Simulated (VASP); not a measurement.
Crystal: Mg2ZnO3.

```xyz
6
Lattice="3.0330 0.0000 0.0000 -1.5165 2.6267 0.0000 0.0000 0.0000 7.4033" Properties=species:S:1:pos:R:3 pbc="T T T"
Mg    0.0000    1.7511    4.9291
Mg    1.5165    0.8756    2.4742
Zn    0.0000    0.0000    0.0000
O     0.0000    1.7511    1.2780
O     1.5165    0.8756    6.1254
O     0.0000    0.0000    3.7017
```

Base run:

* Program: VASP 6.6.1
* Functional: PBEsol
* Dispersion: D4
* Potentials or basis: VASP PAW PBE potentials, release 64 (Mg_sv, Zn, O)
* Cutoff: 600 eV
* k mesh: 7 × 7 × 3
* Occupations: gaussian, width 0.01 eV
* Spin: no spin polarisation
* Hubbard terms: Zn d U = 8.0 eV

Its results: band gap on the k mesh 3.22 eV (least direct gap 3.33 eV); pressure -13.1 GPa; largest force 0.836 eV/Å.

**Question.** The run is repeated on the same cell with these changes: cutoff from 600 eV to 750 eV; hubbard terms from Zn d U = 8.0 eV to Zn d U = 4.0 eV. What comes out?

**Answer.** Band gap on the k mesh 3.04 eV (least direct gap 3.15 eV); pressure -10.1 GPa; largest force 0.446 eV/Å.

Caveats: the cell stands under tension; the PAW data sets were made with another functional, which shifts forces and pressure a little; an odd mesh through Γ misses points on the zone boundary, where band edges can lie; the cutoff is under 1.25 times the usual one of these potentials, so pressure, stress and relaxed cells hold a basis-set (Pulay) error (at least some runs).

Refining the calculation:

A setting needs another look in one of the VASP runs behind these results (Mg2ZnO3, PBEsol+U+D4, 7×7×3 mesh, Mg_sv). ENCUT = 600 eV leaves little margin over the default cutoff (ENMAX) of the Mg_sv potential. An incomplete basis shows most in the stress, where it acts as a false pressure (Pulay stress), and so also in a relaxed cell. The usual choice for stresses is about 1.3 times the largest ENMAX.

The run was repeated with this line in the INCAR, all else as before:

```
ENCUT = 650
```

|  | first run | second run |
| --- | --- | --- |
| pressure (GPa) | -13.11 | -13.35 |
| gap on the k mesh (eV) | 3.22 | 3.22 |
| largest force on an atom (eV/Å) | 0.836 | 0.833 |

With the change the pressure falls by 0.24 GPa. As far as this setting goes, the second run's values are the better ones. The other settings and the input cell are as before, and weren't tested.

Both runs used VASP 6.6.1, the later one in a build with local bug fixes that don't change this comparison. The second took 38 s on one core of an Intel Xeon 6975P-C, on a shared host.

Launch command of the runs:

```sh
cat potpaw_PBE.64/Mg_sv/POTCAR potpaw_PBE.64/Zn/POTCAR potpaw_PBE.64/O/POTCAR > POTCAR
mpirun -np 1 vasp_std > vasp.out
```
